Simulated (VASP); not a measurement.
# RuBrCl in VASP: relaxation of cell and atoms with PBEsol

Aim: the relaxation of cell and atoms of RuBrCl with PBEsol.

Program: VASP 6.6.1. These are calculated values, not measurements. Logs are shortened: lines on timing, memory, paths and dates and some standing lists are left out, and cuts for length are marked.

## 1. The cell of the first run

The cell holds a slab with vacuum, 3 atoms: a = 3.695 Å, b = 3.695 Å, c = 29.956 Å, α = 90.00°, β = 90.00°, γ = 120.00°.

## 2. Relaxation of cell and atoms, PBEsol

File INCAR:

```
SYSTEM = RuBrCl
PREC     = Accurate       ! precision mode
ENCUT    = 600            ! plane-wave cutoff, eV
EDIFF    = 1E-7           ! SCF threshold, eV
ISMEAR   = -1             ! smearing method
SIGMA    = 0.02           ! smearing width, eV
LREAL    = .False.        ! projectors in reciprocal space
LASPH    = .True.         ! aspherical terms in the spheres
NELM     = 60             ! most SCF steps
ALGO     = Normal         ! electronic algorithm
ISIF     = 3              ! what is computed and relaxed
LWAVE    = .False.        ! write WAVECAR
LCHARG   = .False.        ! write CHGCAR
LDIPOL   = .True.       
IDIPOL   = 3            
DIPOL    = 0.5 0.5 0.300
GGA      = PS             ! functional
IBRION   = 2              ! ionic algorithm
NSW      = 80             ! ionic steps
EDIFFG   = -0.005         ! ionic threshold
```

File KPOINTS:

```
regular mesh
0
Gamma
  12 12 1
  0 0 0
```

File POSCAR:

```
RuBrCl
1.0
    3.6954924252      0.0000000000      0.0000000000
   -1.8477462126      3.2003903197      0.0000000000
    0.0000000000      0.0000000000     29.9556252544
Ru Cl Br
1 1 1
Direct
    0.0000000000      0.0000000000      0.3011555061
    0.3333333333      0.6666666667      0.3423622980
    0.6666666667      0.3333333333      0.2578154103
```

Potentials or basis: VASP PAW PBE potentials, release 64 (Ru_pv, Cl, Br).

Run with:

```bash
> cat potpaw_PBE.64/Ru_pv/POTCAR potpaw_PBE.64/Cl/POTCAR potpaw_PBE.64/Br/POTCAR > POTCAR
> mpirun -np 1 vasp_std > vasp.out
```

OUTCAR:

```text
SYSTEM = RuBrCl
   PREC = Accurate
   ENCUT = 600
   EDIFF = 1E-7
   ISMEAR = -1
   LREAL = .False.
   LASPH = .True.
   NELM = 60
   ISIF = 3
   GGA = PS
   IBRION = 2
   NSW = 80
   EDIFFG = -0.005

 ion  position               nearest neighbor table
   1  0.000  0.000  0.301-   2 2.46   2 2.46   2 2.46   3 2.50   3 2.50   3 2.50
   2  0.333  0.667  0.342-   1 2.46   1 2.46   1 2.46
   3  0.667  0.333  0.258-   1 2.50   1 2.50   1 2.50

  LATTYP: Found a hexagonal cell.
 ALAT       =     3.6954924252
 C/A-ratio  =     8.1059901652

  Lattice vectors:

 A1 = (   3.6954924252,   0.0000000000,   0.0000000000)
 A2 = (  -1.8477462126,   3.2003903197,   0.0000000000)
 A3 = (   0.0000000000,   0.0000000000,  29.9556252544)

Analysis of symmetry for initial positions (statically):
=====================================================================
 Subroutine PRICEL returns:
 Original cell was already a primitive cell.

 Routine SETGRP: Setting up the symmetry group for a
 hexagonal supercell.

 Subroutine GETGRP returns: Found  6 space group operations
 (whereof  6 operations were pure point group operations)
 out of a pool of 24 trial point group operations.

The static configuration has the point symmetry C_3v.

Analysis of symmetry for dynamics (positions and initial velocities):
=====================================================================
 Subroutine PRICEL returns:
 Original cell was already a primitive cell.

 Routine SETGRP: Setting up the symmetry group for a
 hexagonal supercell.

 Subroutine GETGRP returns: Found  6 space group operations
 (whereof  6 operations were pure point group operations)
 out of a pool of 24 trial point group operations.

The dynamic configuration has the point symmetry C_3v.

 Subroutine INISYM returns: Found  6 space group operations
 (whereof  6 operations are pure point group operations),
 and found     1 'primitive' translations

----------------------------------------------------------------------------------------

                                     Primitive cell

  volume of cell :     354.2857

  direct lattice vectors                    reciprocal lattice vectors
     3.695492425  0.000000000  0.000000000     0.270599932  0.156230944  0.000000000
[... 118 lines left out ...]
 NGX is ok and might be reduce to    30
   NGX = 15   NGY = 15   NGZ =119

--------------------------------------- Ionic step        1  -------------------------------------------

 number of electron      28.0000000 magnetization

 Free energy of the ion-electron system (eV)
  ---------------------------------------------------
  ext. energy  EPLUGINS =         0.00000000
  ---------------------------------------------------
  free energy    TOTEN  =       -14.46722648 eV

  energy without entropy =      -14.46722648  energy(sigma->0) =      -14.46722648

------------------------ aborting loop because EDIFF is reached ----------------------------------------

  FORCE on cell =-STRESS in cart. coord.  units (eV):
  Direction    XX          YY          ZZ          XY          YZ          ZX
  --------------------------------------------------------------------------------------
  -------------------------------------------------------------------------------------
  Total       -1.8695375     -1.8695375     -1.2564376      0.0000000      0.0000000     -0.0000000
  in kB       -8.4545620     -8.4545620     -5.6819560      0.0000000      0.0000000     -0.0000000
  external PRESSURE =      -7.5303600 kB  Pullay stress =       0.0000000 kB
[... 98 lines left out ...]
--------------------------------------- Ionic step        4  -------------------------------------------

 number of electron      28.0000001 magnetization

 dipolmoment           0.000000      0.000000      0.042618 electrons x Angstroem

------------------------ aborting loop because EDIFF is reached ----------------------------------------

  FORCE on cell =-STRESS in cart. coord.  units (eV):
  Direction    XX          YY          ZZ          XY          YZ          ZX
  --------------------------------------------------------------------------------------
  -------------------------------------------------------------------------------------
  Total        0.0089390      0.0089390      0.0202000     -0.0000000      0.0000000     -0.0000000
  in kB        0.0420879      0.0420879      0.0951082     -0.0000000      0.0000000     -0.0000000
  external PRESSURE =       0.0597613 kB  Pullay stress =       0.0000000 kB
[... 135 lines left out ...]
--------------------------------------- Ionic step        8  -------------------------------------------

 number of electron      28.0000001 magnetization

 dipolmoment          -0.000000      0.000000      0.041877 electrons x Angstroem

 Free energy of the ion-electron system (eV)
  ---------------------------------------------------
  ext. energy  EPLUGINS =         0.00000000
  ---------------------------------------------------
  free energy    TOTEN  =       -14.50836186 eV

  energy without entropy =      -14.50836186  energy(sigma->0) =      -14.50836186

 E-fermi :  -2.4721     XC(G=0):  -2.1836

 val. band max:       -2.9130389938   @ k =   0.1667   0.0833   0.0000
 cond. band min:      -1.7719434122   @ k =   0.2500   0.0000   0.0000
 fundamental gap:      1.1410955816
 Fermi energy:        -2.4720871363

 k-point     1 :       0.0000    0.0000    0.0000
  band No.  band energies     occupation
      1     -44.9216      2.00000
      2     -44.9216      2.00000
      3     -44.8386      2.00000
      4     -20.1889      2.00000
      5     -19.0289      2.00000
      6      -9.2617      2.00000
[... 388 lines left out ...]
     17       3.9215      0.00000
     18       4.4575      0.00000

------------------------ aborting loop because EDIFF is reached ----------------------------------------

 vacuum level on the upper side and lower side of the slab       (xc-potential included)         0.313        -0.338

  FORCE on cell =-STRESS in cart. coord.  units (eV):
  Direction    XX          YY          ZZ          XY          YZ          ZX
  --------------------------------------------------------------------------------------
  -------------------------------------------------------------------------------------
  Total       -0.0006284     -0.0006284     -0.0120796      0.0000000      0.0000000      0.0000000
  in kB       -0.0029604     -0.0029604     -0.0569069      0.0000000      0.0000000      0.0000000
  external PRESSURE =      -0.0209426 kB  Pullay stress =       0.0000000 kB
[... 18 lines left out ...]
  FREE ENERGIE OF THE ION-ELECTRON SYSTEM (eV)
  ---------------------------------------------------
  free  energy   TOTEN  =       -14.5083618572 eV

  energy  without entropy=      -14.5083618572  energy(sigma->0) =      -14.50836186

 reached required accuracy - stopping structural energy minimisation

 vacuum level on the upper side and lower side of the slab         2.186         1.525
```

OSZICAR:

```text
N       E                     dE             d eps       ncg     rms          rms(c)
DAV:   1     0.194739837512E+03    0.19474E+03   -0.13025E+04   964   0.126E+03
DAV:   2     0.646423027424E+01   -0.18828E+03   -0.18592E+03  1026   0.228E+02
DAV:   3    -0.144607813316E+02   -0.20925E+02   -0.20509E+02   912   0.745E+01
[... 115 lines left out ...]
DAV:   3    -0.145083618681E+02    0.11215E-04   -0.60327E-05   716   0.574E-02    0.145E-02
DAV:   4    -0.145083607324E+02    0.11357E-05   -0.11165E-05   744   0.263E-02    0.617E-03
DAV:   5    -0.145083610985E+02   -0.36606E-06   -0.69356E-07   750   0.617E-03    0.377E-03
DAV:   6    -0.145083618099E+02   -0.71147E-06   -0.23252E-07   570   0.361E-03    0.568E-04
DAV:   7    -0.145083618572E+02   -0.47294E-07   -0.20128E-08   434   0.109E-03
   8 F= -.14508362E+02 E0= -.14508362E+02  d E =-.733086E-05
```

CONTCAR:

```text
RuBrCl
   1.00000000000000
     3.6389018320581683    0.0000000000000000   -0.0000000000000000
    -1.8194509160290842    3.1513814284246875   -0.0000000000000000
    -0.0000000000000001    0.0000000000000001   29.6570115298581634
  Ru              Cl              Br
     1     1     1
Direct
     0.0000000000000000    1.0000000000000000    0.3013163145892930
     0.3333333332999970    0.6666666667000030    0.3419301995944212
     0.6666666667000030    0.3333333332999970    0.2580867002162832

  0.00000000E+00  0.00000000E+00  0.00000000E+00
  0.00000000E+00  0.00000000E+00  0.00000000E+00
  0.00000000E+00  0.00000000E+00  0.00000000E+00
```

Wall time 24 min (1 thread of Oxide Virtual Turin-like, shared host); peak memory 0.64 GiB.

What came out:

| Property | Result |
| --- | --- |
| Free energy | -14.5084 eV |
| Relaxed cell | a = 3.639 Å, b = 3.639 Å, c = 29.657 Å, α = 90.00°, β = 90.00°, γ = 120.00° |
| Space group after relaxing (to 0.05 Å) | P3m1 (No. 156) |
| Energy gained by relaxing | 13.7 meV/atom |
| Ionic steps | 8 |
| Largest force after relaxing | 0.004 eV/Å |
| Band gap on the k mesh | 1.14 eV, indirect (least direct gap 1.15 eV) |

Forces in eV/Å, atoms in the order of the input:
```
Ru   0.000  0.000 -0.001
Cl   0.000  0.000  0.004
Br   0.000  0.000 -0.002
```

Step by step:
| step | energy change (eV) | largest force (eV/Å) | pressure (GPa) | volume (Å³) |
| --- | --- | --- | --- | --- |
| 1 | 0.0000 | 0.5153 | -0.75 | 354.29 |
| 2 | 0.0087 | 0.7499 | 0.99 | 326.57 |
| 3 | -0.0408 | 0.0679 | -0.01 | 340.56 |
| 4 | -0.0408 | 0.0707 | 0.01 | 340.29 |
| 5 | -0.0411 | 0.0350 | 0.01 | 340.12 |
| 6 | -0.0411 | 0.0099 | 0.01 | 339.95 |
| 7 | -0.0411 | 0.0072 | -0.02 | 340.27 |
| 8 | -0.0411 | 0.0035 | 0.00 | 340.09 |

Final structure:
```
Ru Cl Br
1.0
     3.63890    0.00000    0.00000
    -1.81945    3.15138    0.00000
     0.00000    0.00000   29.65701
Ru Cl Br
1 1 1
Direct
  0.00000 0.00000 0.30132
  0.33333 0.66667 0.34193
  0.66667 0.33333 0.25809
```

Caveat: the PAW data sets were made with another functional, which shifts forces and pressure a little.

Refining the calculation:

A setting needs another look in the VASP run above. ISIF = 3 relaxes the whole cell, including the vector across the vacuum. That length has no physical value to relax to, so the relaxed volume means nothing, and if the vacuum shrinks the periodic images begin to interact. Only the in-plane vectors should relax.

The run was repeated with this line in the INCAR, all else as before:

```
LATTICE_CONSTRAINTS = .TRUE. .TRUE. .FALSE.
```

|  | first run | second run |
| --- | --- | --- |
| length of the vector across the vacuum (Å) | 29.657 | 29.956 |
| relaxed length of the first cell vector (Å) | 3.639 | 3.638 |
| relaxed length of the second cell vector (Å) | 3.639 | 3.638 |
| gap on the k mesh (eV) | 1.14 | 1.14 |

The first run's third vector and volume are artefacts of the relaxation. The in-plane vectors agree to 0.002 Å, so those stand.

Both runs used VASP 6.6.1, the later one in a build with local bug fixes that don't change this comparison. The second took 15 min on one core of an Intel Xeon 6975P-C, on a shared host.
